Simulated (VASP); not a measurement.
SnC2:

```
Sn C
1.0
     4.98769    0.00000    0.00000
     0.00000    5.13956    0.00000
     0.00000    0.00000    3.35710
Sn C
2 4
Direct
  0.50000 0.50000 0.50000
  0.00000 0.00000 0.00000
  0.22500 0.82500 0.50000
  0.72500 0.67500 0.00000
  0.77500 0.17500 0.50000
  0.27500 0.32500 0.00000
```

```yaml
Program: VASP 6.6.1
Task: relaxation of cell and atoms
Functional: PBE
Potentials_or_basis: VASP PAW PBE potentials, release 64 (Sn_d, C_h)
Cutoff: 1300 eV
k_mesh: 4 × 4 × 6
Occupations: gaussian, width 0.1 eV
Spin: no spin polarisation
```

At the start: pressure 9.9 GPa; volume 14.34 Å³/atom.

Task: Where does the relaxation end?

Result: Over 43 steps the energy falls by 1640.7 meV/atom and the volume is 14.56 Å³/atom (+1.5 %); space group Pnnm (No. 58, to 0.1 Å) before and after.

The path:
| step | energy change (eV) | largest force (eV/Å) | pressure (GPa) | volume (Å³) |
| --- | --- | --- | --- | --- |
| 1 | 0.0000 | 0.3937 | 9.88 | 86.06 |
| 3 | -0.2470 | 0.3524 | -0.83 | 93.33 |
| 5 | -0.3859 | 0.4178 | -0.68 | 91.78 |
| 7 | -1.9671 | 1.1254 | -5.28 | 82.06 |
| 9 | -3.0853 | 0.6372 | -6.58 | 78.57 |
| 11 | -5.4039 | 6.4125 | 27.21 | 66.53 |
| 13 | -5.4519 | 4.9980 | 20.01 | 67.54 |
| 15 | -6.7823 | 2.7772 | 8.78 | 69.68 |
| 17 | -8.2448 | 2.4008 | -3.60 | 79.18 |
| 19 | -8.7198 | 2.2484 | -0.84 | 77.25 |
| 21 | -9.0626 | 3.0269 | 5.43 | 77.13 |
| 23 | -9.4508 | 1.2605 | 6.34 | 78.89 |
| 25 | -9.6701 | 1.1681 | -0.44 | 81.87 |
| 27 | -9.7456 | 1.1204 | 1.24 | 82.80 |
| 29 | -9.7881 | 0.4131 | 2.05 | 82.96 |
| 31 | -9.8238 | 0.3157 | 1.61 | 84.77 |
| 33 | -9.8381 | 0.0933 | -0.67 | 86.80 |
| 35 | -9.8413 | 0.1739 | 0.13 | 86.93 |
| 37 | -9.8425 | 0.0438 | 0.27 | 86.98 |
| 39 | -9.8433 | 0.0733 | 0.04 | 87.12 |
| 41 | -9.8441 | 0.0165 | -0.13 | 87.33 |
| 43 | -9.8443 | 0.0141 | 0.09 | 87.34 |

Final structure:
```cif
data_structure
_symmetry_space_group_name_H-M 'P 1'
_symmetry_Int_Tables_number 1
_cell_length_a 2.6314
_cell_length_b 6.0286
_cell_length_c 5.5057
_cell_angle_alpha 90.000
_cell_angle_beta 90.000
_cell_angle_gamma 90.000
_cell_volume 87.34
loop_
_atom_site_label
_atom_site_type_symbol
_atom_site_fract_x
_atom_site_fract_y
_atom_site_fract_z
_atom_site_occupancy
Sn1 Sn 0.50000 0.50000 0.50000 1
Sn2 Sn 0.00000 0.00000 0.00000 1
C1 C 0.25324 0.96429 0.50000 1
C2 C 0.75324 0.53571 0.00000 1
C3 C 0.74676 0.03571 0.50000 1
C4 C 0.24676 0.46429 0.00000 1
```

Caveat: the highest band isn't always empty, so the run may have too few bands; a cell axis changed by over 15 % at a fixed basis, so the end point is rough.

The PBE cell relaxation behind this (6 atoms in its input) took 64 min (wall time) on one MPI rank of Intel Xeon 6975P-C (Granite Rapids). Command: `mpirun -np 1 vasp_std > vasp.out`. The host was shared with other jobs, which can slow a run.

Checking the settings:

The output of the VASP run above holds a warning:

```
Your highest band is occupied at some k-points! Unless you are
performing a calculation for an insulator or semiconductor, without
unoccupied bands, you have included TOO FEW BANDS!! Please increase
the parameter NBANDS in file INCAR to ensure that the highest band
is unoccupied at all k-points. It is always recommended to include
a few unoccupied bands to accelerate the convergence of
molecular-dynamics runs (even for insulators or semiconductors),
since the presence of unoccupied bands improves wavefunction
prediction and helps to suppress 'band-crossings'.
```

With 26 bands the highest one wasn't always empty. A run without an empty band can't tell whether further states should be occupied, and if they should, its results are off.

So the calculation was run again with this line in the INCAR, and nothing else changed:

```
NBANDS = 37
```

The warning no longer appears.

|  | first run | second run |
| --- | --- | --- |
| relaxed volume per atom (Å³) | 14.56 | 14.55 |
| relaxed length of the first cell vector (Å) | 2.631 | 2.631 |
| relaxed length of the second cell vector (Å) | 6.029 | 6.028 |
| relaxed length of the third cell vector (Å) | 5.506 | 5.507 |

Here the values hardly move, which could only be known by checking.

Both runs used VASP 6.6.1, the later one in a build with local bug fixes. The second took 115 min on one core of an Intel Xeon 6975P-C, on a shared host.
